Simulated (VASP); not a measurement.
# Mesh, vacuum, cutoff and functional for Cr(110), part 5 of 6

Wanted: the error that each setting leaves in the work function or ionisation potential of Cr(110).

VASP 6.6.1, plane waves and PAW; the level of theory is named at each step.

So far, highest filled level below the vacuum (eV): step 2 (the base run) 5.01; step 3 (another mesh, mesh points along a 4, k-mesh 4×4×1) 4.69; step 11 (a lower cutoff) 5.01; step 13 (another smearing width) 4.96.

### 15. Another level, functional LDA, disp none

This step: LDA, spin-polarised from a ferromagnetic start; plane waves and PAW (Cr) (VASP 6.6.1).

Beside the numerical settings stands the choice of exchange and correlation.

Contents of INCAR:

```
SYSTEM = Cr
PREC = Normal
ENCUT = 350
EDIFF = 1E-06
NELM = 120
ISMEAR = 1
SIGMA = 0.1
LREAL = .FALSE.
ALGO = Normal
GGA = CA
NBANDS = 44
ISPIN = 2
MAGMOM = 3 3 3 3 3 3 3
LASPH = .TRUE.
LMAXMIX = 4
LORBIT = 11
LWAVE = .FALSE.
LCHARG = .FALSE.
KPAR = 4
IDIPOL = 3
LDIPOL = .TRUE.
DIPOL = 0.5 0.5 0.5
LVHAR = .TRUE.
LVACPOTAV = .TRUE.
```

Contents of POSCAR:

```
Cr
1.0
    2.0364675298     -1.4400000000      0.0000000000
    2.0364675298      1.4400000000      0.0000000000
    0.0000000000      0.0000000000     30.2188051789
Cr
7
Direct
    0.0000000000      0.0000000000      0.2978277912
    0.5000000000      0.5000000000      0.3652185275
    0.0000000000      0.0000000000      0.4326092637
    0.5000000000      0.5000000000      0.5000000000
    0.0000000000      0.0000000000      0.5673907363
    0.5000000000      0.5000000000      0.6347814725
    0.0000000000      0.0000000000      0.7021722088
```

Contents of KPOINTS:

```
Automatic mesh
0
Gamma
11 11 1
0 0 0
```

The projector-augmented-wave data sets are Cr (PBE family, release 64).

Started as:

```
mpirun -np 4 vasp_std
```

The program printed:

```text
[banner, memory and clock lines left out]
running    4 mpi-ranks, on    1 nodes
 distrk:  each k-point on    1 cores,    4 groups
 distr:  one band on    1 cores,    1 groups

 POSCAR found type information on POSCAR Cr
 POSCAR found :  1 types and       7 ions
 [... a notice as in an earlier step ...]

 LDA part: xc-table for (Slater(with rela. corr.)+CA(PZ))
 , standard interpolation
 POSCAR, INCAR and KPOINTS ok, starting setup
 FFT: planning ... GRIDC
 FFT: planning ... GRID_SOFT
 FFT: planning ... GRID
 WAVECAR not read
 entering main loop
       N       E                     dE             d eps       ncg     rms          rms(c)
DAV:   1     0.295857739888E+03    0.29586E+03   -0.12600E+04  6368   0.738E+02
DAV:   2    -0.502060340306E+02   -0.34606E+03   -0.31212E+03  6344   0.215E+02
DAV:   3    -0.752186813178E+02   -0.25013E+02   -0.21771E+02  6792   0.834E+01
DAV:   4    -0.762640011534E+02   -0.10453E+01   -0.98886E+00  6900   0.197E+01
DAV:   5    -0.762881415990E+02   -0.24140E-01   -0.24109E-01  7300   0.269E+00    0.398E+01
DAV:   6    -0.185995905231E+03   -0.10971E+03   -0.19294E+02 11748   0.155E+02    0.898E+01
DAV:   7    -0.688659005181E+02    0.11713E+03   -0.21142E+02 11140   0.893E+01    0.382E+01
DAV:   8    -0.112557596042E+03   -0.43692E+02   -0.12558E+02 11204   0.141E+02    0.667E+01
DAV:   9    -0.656910549505E+02    0.46867E+02   -0.53567E+01  9748   0.811E+01    0.221E+01
DAV:  10    -0.669985940068E+02   -0.13075E+01   -0.22062E+01  9684   0.402E+01    0.223E+01
DAV:  11    -0.647092336868E+02    0.22894E+01   -0.96701E+00  9384   0.356E+01    0.175E+01
DAV:  12    -0.645508151645E+02    0.15842E+00   -0.12599E+00  9004   0.111E+01    0.171E+01
DAV:  13    -0.645177156168E+02    0.33100E-01   -0.12046E-01  6596   0.329E+00    0.168E+01
DAV:  14    -0.645375334188E+02   -0.19818E-01   -0.13875E-02  7368   0.123E+00    0.172E+01
DAV:  15    -0.662403918971E+02   -0.17029E+01   -0.25901E+00  7080   0.146E+01    0.111E+01
DAV:  16    -0.721654920933E+02   -0.59251E+01   -0.11200E+01  7432   0.306E+01    0.259E+01
DAV:  17    -0.713343214582E+02    0.83117E+00   -0.16533E+00  7172   0.110E+01    0.208E+01
DAV:  18    -0.690706876534E+02    0.22636E+01   -0.73748E+00  7348   0.208E+01    0.889E+00
DAV:  19    -0.698197477108E+02   -0.74906E+00   -0.14035E+00  8336   0.108E+01    0.766E+00
DAV:  20    -0.699879400949E+02   -0.16819E+00   -0.68009E-01  8936   0.754E+00    0.518E+00
DAV:  21    -0.702121712874E+02   -0.22423E+00   -0.20544E-01  8488   0.414E+00    0.323E+00
DAV:  22    -0.704446560031E+02   -0.23248E+00   -0.17067E-01  8612   0.267E+00    0.281E+00
DAV:  23    -0.706024521938E+02   -0.15780E+00   -0.76178E-02  9580   0.233E+00    0.240E+00
DAV:  24    -0.707841271197E+02   -0.18167E+00   -0.92846E-02  7400   0.241E+00    0.223E+00
DAV:  25    -0.708679030753E+02   -0.83776E-01   -0.56370E-02  8796   0.170E+00    0.196E+00
DAV:  26    -0.709173760869E+02   -0.49473E-01   -0.19822E-01  7200   0.426E+00    0.219E+00
DAV:  27    -0.709331298335E+02   -0.15754E-01   -0.45994E-02  7588   0.180E+00    0.216E+00
DAV:  28    -0.709405032105E+02   -0.73734E-02   -0.50763E-03  7332   0.666E-01    0.192E+00
DAV:  29    -0.709316447174E+02    0.88585E-02   -0.11075E-02  7248   0.898E-01    0.138E+00
DAV:  30    -0.709247426724E+02    0.69020E-02   -0.12285E-02  6840   0.899E-01    0.981E-01
DAV:  31    -0.709208020808E+02    0.39406E-02   -0.75947E-03  6736   0.727E-01    0.734E-01
DAV:  32    -0.709193971697E+02    0.14049E-02   -0.27816E-03  8596   0.465E-01    0.592E-01
DAV:  33    -0.709192801744E+02    0.11700E-03   -0.68668E-04  6644   0.185E-01    0.532E-01
DAV:  34    -0.709190586526E+02    0.22152E-03   -0.13307E-04  8572   0.132E-01    0.422E-01
DAV:  35    -0.709189912754E+02    0.67377E-04   -0.90978E-05 10280   0.884E-02    0.344E-01
DAV:  36    -0.709189546377E+02    0.36638E-04   -0.10113E-04  7992   0.122E-01    0.218E-01
DAV:  37    -0.709189744644E+02   -0.19827E-04   -0.46275E-05  9240   0.548E-02    0.142E-01
DAV:  38    -0.709189660808E+02    0.83836E-05   -0.37141E-05  7372   0.583E-02    0.750E-02
DAV:  39    -0.709189639460E+02    0.21348E-05   -0.29922E-05  7224   0.460E-02    0.233E-02
DAV:  40    -0.709189612252E+02    0.27208E-05   -0.52852E-06  6592   0.159E-02    0.159E-02
DAV:  41    -0.709189653486E+02   -0.41234E-05   -0.23770E-06  4924   0.145E-02    0.720E-03
DAV:  42    -0.709189660567E+02   -0.70807E-06   -0.73364E-07  4196   0.647E-03
 [... a notice as in an earlier step ...]

   1 F= -.70918966E+02 E0= -.70918672E+02  d E =-.881953E-03  mag=    -0.0002
```

Elapsed: 91 s, on 4 MPI ranks of AMD EPYC 9R45, shared host; peak memory 1.1 GiB; 6 min of CPU time.

Parts of OUTCAR (step 15):

```text
   NELECT =      42.0000    total number of electrons

 E-fermi :   0.6129

 spin component 1
 k-point     1 :       0.0000    0.0000    0.0000
  band No.  band energies     occupation
    ...
     18      -0.3036      1.00000
     19      -0.2755      1.00000
     20      -0.1512      1.00000
     21       0.2139      1.00000
     22       0.2572      1.00000
     23       0.7774     -0.02102
     24       1.0117     -0.00000
     25       1.3288     -0.00000
     26       1.3679     -0.00000
     27       1.4373     -0.00000
    ...

 k-point     2 :       0.0909   -0.0000    0.0000
  band No.  band energies     occupation
    ...
     19      -0.1257      1.00000
     20      -0.1061      1.00000
     21       0.0282      1.00000
     22       0.3606      1.00105
     23       0.5737      0.80523
     24       0.7463     -0.03388
     25       1.0040     -0.00000
     26       1.2365     -0.00000
     27       1.2815     -0.00000
     28       1.3798     -0.00000
    ...

  Total      -16.2383579    -15.2557954    -12.9652667      0.0000000      0.0000000      0.0000000
  in kB     -146.7930267   -137.9107665   -117.2046309      0.0000000      0.0000000      0.0000000
  external PRESSURE =    -133.9694747 kB  Pullay stress =       0.0000000 kB

 POSITION                                       TOTAL-FORCE (eV/Angst)
 -----------------------------------------------------------------------------------
      0.00000      0.00000      9.00000        -0.000000      0.000000      1.378453
      2.03647      0.00000     11.03647         0.000000      0.000000     -0.487348
      0.00000      0.00000     13.07294        -0.000000      0.000000      0.004133
      2.03647      0.00000     15.10940        -0.000000      0.000000      0.000000
      0.00000      0.00000     17.14587        -0.000000      0.000000     -0.004133
      2.03647      0.00000     19.18234         0.000000      0.000000      0.487348
      0.00000      0.00000     21.21881         0.000000      0.000000     -1.378453
 -----------------------------------------------------------------------------------
    total drift:                                0.000000     -0.000000      0.000000

  FREE ENERGIE OF THE ION-ELECTRON SYSTEM (eV)
  ---------------------------------------------------
  free  energy   TOTEN  =       -70.9189660567 eV

  energy  without entropy=      -70.9180841041  energy(sigma->0) =      -70.91867207

[... 11 parts as in an earlier step ...]

[... 14 further parts left out ...]
```

The PAW data sets were made with PBE, though LDA sets exist; this is a small mismatch.

This step gave:

```
electronic cycles                          : 42
free energy (TOTEN)                        : -70.9190 eV
energy at zero smearing                    : -70.9187 eV
Fermi energy                               : 0.6129 eV
vacuum levels                              : 5.79, 5.79 eV
work functions of the upper and lower face : 5.177, 5.177 eV
highest filled level below the vacuum      : 5.177 eV
```

Force by atom:

```csv
atom,x (eV/Å),y (eV/Å),z (eV/Å),size
Cr1,0.00,0.00,1.38,1.38
Cr2,0.00,0.00,-0.49,0.49
Cr3,0.00,0.00,0.00,0.00
Cr4,0.00,0.00,0.00,0.00
Cr5,0.00,0.00,0.00,0.00
Cr6,0.00,0.00,0.49,0.49
Cr7,0.00,0.00,-1.38,1.38
```

Against the base run its depth below the vacuum changes by +0.16 eV.

### 16. Another level, functional PBE, disp none

This step: PBE, spin-polarised from a ferromagnetic start; plane waves and PAW (Cr) (VASP 6.6.1).

Edit INCAR of step 15 so:

```diff
@@ -9,3 +9,3 @@
 ALGO = Normal
-GGA = CA
+GGA = PE
 NBANDS = 44
```

POSCAR is that of step 15.

KPOINTS is that of step 15.

Started as:

```
mpirun -np 4 vasp_std
```

The program printed:

```text
[banner, memory and clock lines left out]
running    4 mpi-ranks, on    1 nodes
[...]
LDA part: xc-table for (Slater+PW92), standard interpolation
 POSCAR, INCAR and KPOINTS ok, starting setup
[...]
entering main loop
       N       E                     dE             d eps       ncg     rms          rms(c)
DAV:   1     0.301144230759E+03    0.30114E+03   -0.12590E+04  6360   0.738E+02
DAV:   2    -0.417777525926E+02   -0.34292E+03   -0.30982E+03  6344   0.215E+02
DAV:   3    -0.662783567287E+02   -0.24501E+02   -0.21271E+02  6800   0.824E+01
DAV:   4    -0.673124863946E+02   -0.10341E+01   -0.97477E+00  6900   0.194E+01
[...]
DAV:   8    -0.102146330337E+03   -0.47408E+02   -0.10893E+02 10760   0.147E+02    0.723E+01
DAV:   9    -0.626824171593E+02    0.39464E+02   -0.40992E+01  9360   0.758E+01    0.383E+01
DAV:  10    -0.545758020596E+02    0.81066E+01   -0.42800E+01  9928   0.683E+01    0.239E+01
[... 100 further cycles ...]
DAV: 111    -0.621808654246E+02    0.66111E-01   -0.10413E-02  8848   0.515E-01    0.114E+00
DAV: 112    -0.621916415160E+02   -0.10776E-01   -0.14462E-03  7240   0.195E-01    0.113E+00
DAV: 113    -0.621907507574E+02    0.89076E-03   -0.75873E-05  6944   0.461E-02    0.112E+00
DAV: 114    -0.621927085959E+02   -0.19578E-02   -0.25631E-04  5440   0.496E-02    0.113E+00
[...]
DAV: 118    -0.622015391845E+02    0.46564E-02   -0.19056E-04  7516   0.600E-02    0.119E+00
DAV: 119    -0.621736647207E+02    0.27874E-01   -0.41825E-03  7812   0.319E-01    0.123E+00
DAV: 120    -0.621243759303E+02    0.49289E-01   -0.49604E-03  7532   0.301E-01
 [... a notice as in an earlier step ...]

 [... a notice as in an earlier step ...]

   1 F= -.62124376E+02 E0= -.62124222E+02  d E =-.463275E-03  mag=     4.2664
 [... a notice as in an earlier step ...]
```

Elapsed: 4.5 min, on 4 MPI ranks; peak memory 1.2 GiB.

From OUTCAR (step 16):

```text
 spin component 1
 k-point     1 :       0.0000    0.0000    0.0000
  band No.  band energies     occupation
    ...
     20       1.0326      1.00000
     21       1.0624      1.00000
     22       1.1997      1.00000
     23       1.5846      1.00025
     24       1.6053      1.00070
     25       2.1157     -0.00120
     26       2.1170     -0.00113
     27       2.2392     -0.00000
     28       2.2743     -0.00000
     29       2.2744     -0.00000
    ...

 k-point     2 :       0.0909   -0.0000    0.0000
  band No.  band energies     occupation
    ...
     21       1.0616      1.00000
     22       1.1544      1.00000
     23       1.4167      1.00000
     24       1.7265      1.03180
     25       1.8079      0.91348
     26       2.0585     -0.01025
     27       2.1291     -0.00065
     28       2.2561     -0.00000
     29       2.3007     -0.00000
     30       2.5461     -0.00000
    ...

  Total       -5.1870491     -6.9158464     -6.9664549      0.0000000      0.0000000      0.0000000
  in kB      -46.8903719    -62.5185149    -62.9760102      0.0000000      0.0000000      0.0000000
  external PRESSURE =     -57.4616323 kB  Pullay stress =       0.0000000 kB

 POSITION                                       TOTAL-FORCE (eV/Angst)
 -----------------------------------------------------------------------------------
      0.00000      0.00000      9.00000         0.000000     -0.000000      1.141565
      2.03647      0.00000     11.03647         0.000000     -0.000000     -0.234285
      0.00000      0.00000     13.07294         0.000000     -0.000000     -0.016674
      2.03647      0.00000     15.10940         0.000000      0.000000      0.000000
      0.00000      0.00000     17.14587         0.000000     -0.000000      0.016674
      2.03647      0.00000     19.18234        -0.000000     -0.000000      0.234285
      0.00000      0.00000     21.21881         0.000000     -0.000000     -1.141565
 -----------------------------------------------------------------------------------
    total drift:                               -0.000000      0.000000      0.000000

  FREE ENERGIE OF THE ION-ELECTRON SYSTEM (eV)
  ---------------------------------------------------
  free  energy   TOTEN  =       -62.1243759303 eV

  energy  without entropy=      -62.1239126549  energy(sigma->0) =      -62.12422151

 magnetization (x)
# of ion       s       p       d       tot
------------------------------------------
    1        0.071   0.151   1.617   1.840
    2       -0.008  -0.020  -0.307  -0.336
    3        0.003   0.001   0.073   0.076
    4       -0.001   0.002  -0.039  -0.039
    5        0.003   0.001   0.073   0.076
    6       -0.008  -0.020  -0.307  -0.336
    7        0.071   0.151   1.617   1.840
--------------------------------------------------
tot          0.130   0.265   2.726   3.121

[... 9 parts as in an earlier step ...]

[... 16 further parts left out ...]
[key lines of the parts left out:]
E-fermi :   1.8664
```

The electronic loop did not meet EDIFF within NELM cycles, so this run is left out of the comparison.

### 17. Another level, functional RPBE, disp none

This step: RPBE, spin-polarised from a ferromagnetic start; plane waves and PAW (Cr) (VASP 6.6.1).

Edit INCAR of step 16 so:

```diff
@@ -9,3 +9,3 @@
 ALGO = Normal
-GGA = PE
+GGA = RP
 NBANDS = 44
```

POSCAR is that of step 16.

KPOINTS is that of step 16.

Started as:

```
mpirun -np 4 vasp_std
```

The program printed:

```text
[... set-up lines as in an earlier step ...]
 entering main loop
       N       E                     dE             d eps       ncg     rms          rms(c)
DAV:   1     0.304123215229E+03    0.30412E+03   -0.12582E+04  6360   0.738E+02
DAV:   2    -0.376189853709E+02   -0.34174E+03   -0.30882E+03  6344   0.214E+02
DAV:   3    -0.619440678743E+02   -0.24325E+02   -0.21103E+02  6828   0.820E+01
DAV:   4    -0.629650270392E+02   -0.10210E+01   -0.96542E+00  6884   0.193E+01
[...]
DAV:  60    -0.603639861288E+02   -0.14096E-05   -0.15401E-07  3816   0.299E-03    0.138E-03
DAV:  61    -0.603639876452E+02   -0.15163E-05   -0.22282E-07  3948   0.283E-03    0.593E-04
DAV:  62    -0.603639885233E+02   -0.87815E-06   -0.10596E-07  3940   0.260E-03
 [... a notice as in an earlier step ...]

   1 F= -.60363989E+02 E0= -.60363579E+02  d E =-.122793E-02  mag=    -0.0004
```

The job ended after 2.3 min (4 MPI ranks; peak memory 1.2 GiB).

OUTCAR, selected parts (step 17):

```text
  Total       -6.5270691     -5.6760821     -4.8062840      0.0000000      0.0000000      0.0000000
  in kB      -59.0040097    -51.3111779    -43.4482955      0.0000000      0.0000000      0.0000000
  external PRESSURE =     -51.2544944 kB  Pullay stress =       0.0000000 kB

 POSITION                                       TOTAL-FORCE (eV/Angst)
 -----------------------------------------------------------------------------------
      0.00000      0.00000      9.00000         0.000000      0.000000      0.713461
      2.03647      0.00000     11.03647         0.000000      0.000000     -0.498111
      0.00000      0.00000     13.07294        -0.000000      0.000000      0.012855
      2.03647      0.00000     15.10940        -0.000000      0.000000     -0.000000
      0.00000      0.00000     17.14587        -0.000000      0.000000     -0.012855
      2.03647      0.00000     19.18234         0.000000      0.000000      0.498111
      0.00000      0.00000     21.21881         0.000000      0.000000     -0.713461
 -----------------------------------------------------------------------------------
    total drift:                                0.000000      0.000000      0.000000

  FREE ENERGIE OF THE ION-ELECTRON SYSTEM (eV)
  ---------------------------------------------------
  free  energy   TOTEN  =       -60.3639885233 eV

  energy  without entropy=      -60.3627605894  energy(sigma->0) =      -60.36357921

 magnetization (x)
# of ion       s       p       d       tot
------------------------------------------
    1        0.000   0.000   0.000   0.000
    2       -0.000   0.000  -0.000  -0.000
    3        0.000   0.000  -0.000  -0.000
    4        0.000   0.000   0.000   0.000
    5        0.000   0.000  -0.000  -0.000
    6       -0.000   0.000  -0.000  -0.000
    7        0.000   0.000   0.000   0.000
--------------------------------------------------
tot          0.000   0.000   0.000   0.000

[... 2 parts as in an earlier step ...]

[... 1 further part left out ...]
[key lines of the parts left out:]
E-fermi :   1.0236
```

Against the base run its depth below the vacuum changes by -0.26 eV.

### Mending the failed run

The single point in step 16 didn't reach self-consistency in the 120 steps that NELM allowed. Late in its longest cycle it stood at:

```text
DAV: 118    -0.622015391845E+02    0.46564E-02   -0.19056E-04  7516   0.600E-02    0.119E+00
DAV: 119    -0.621736647207E+02    0.27874E-01   -0.41825E-03  7812   0.319E-01    0.123E+00
DAV: 120    -0.621243759303E+02    0.49289E-01   -0.49604E-03  7532   0.301E-01
```

VASP says so:

```text
 -----------------------------------------------------------------------------
|                                                                             |
|           W    W    AA    RRRRR   N    N  II  N    N   GGGG   !!!           |
|           W    W   A  A   R    R  NN   N  II  NN   N  G    G  !!!           |
|           W    W  A    A  R    R  N N  N  II  N N  N  G       !!!           |
|           W WW W  AAAAAA  RRRRR   N  N N  II  N  N N  G  GGG   !            |
|           WW  WW  A    A  R   R   N   NN  II  N   NN  G    G                |
|           W    W  A    A  R    R  N    N  II  N    N   GGGG   !!!           |
|                                                                             |
|     The electronic self-consistency was not achieved in the given           |
|     number of steps (NELM). The forces and other quantities evaluated       |
|     might not be reliable so examine the results carefully. If you find     |
|     spurious results, we suggest increasing NELM, if you were close to      |
|     convergence or switching to a different ALGO or adjusting the           |
|     density mixing parameters otherwise.                                    |
|                                                                             |
 -----------------------------------------------------------------------------
```

The first run and the new tries:

| run | outcome | wall time |
| --- | --- | --- |
| first run | not converged after 120 cycles | 4.5 min |
| the same settings | not converged after 120 cycles | 6.9 min |
| more electronic steps | not converged after 400 cycles | 24 min |
| gentler mixing of the density and more electronic steps | not converged after 400 cycles | 25 min |
| direct minimisation of the orbitals in place of density mixing and more electronic steps | converged after 72 cycles | 3.9 min |

The first run was on 4 MPI ranks of AMD EPYC 9R45 (Zen 5), shared host. The new runs used another build of VASP 6.6.1, on 4 MPI ranks of AMD EPYC (Zen 4) in a virtual machine, shared host. The input that worked differs from the first in these lines:

```diff
-NELM = 120
+NELM = 400
-ALGO = Normal
+ALGO = All
+ISEARCH = 1
```

Started by `mpirun -np 4 vasp_std`, it ends with:

```text
CGA:  72    -0.638485353158E+02   -0.47934E-06   -0.47569E-06  1584   0.537E-05   0.264E-06
 gam= 1.370 g(H,U,f)=  0.121E-05 0.353E-05 0.632E-06 ort(H,U,f) = 0.223E-07-0.879E-06 0.112E-05
 gam= 1.370 trial= 0.207  step=  0.0997 mean=  0.2072
 final diagonalization occupied
```

Among its results: energy -63.8482 eV; no gap; moment of the cell 0.005 μB. The atoms that started with a large moment end with 0.00, 0.00, 0.00, 0.00, 0.00, 0.00 and 0.00 μB, so the moments have collapsed. A cycle that is hard to converge can have several self-consistent states close together, and this doesn't show that it found the lowest.

[end of part 5 of 6]

[Lines on the potential files, build, host, timing and source positions are cut from VASP's logs without a mark.]

[Logs are printed without paths, hosts, clocks, repeated set-up lines and the standing remarks that a program may print on its own settings, such as how far it seeks lower states.]

[Hosts, paths, dates, database ids (printed as entryN), source tags and the programs' standing remarks are cut or masked in the printed files.]

[In band tables of VASP the shares of atoms and orbitals are scaled to a sum of 1 inside the atoms' spheres.]

[Runs that stopped without an error message from VASP are left out.]
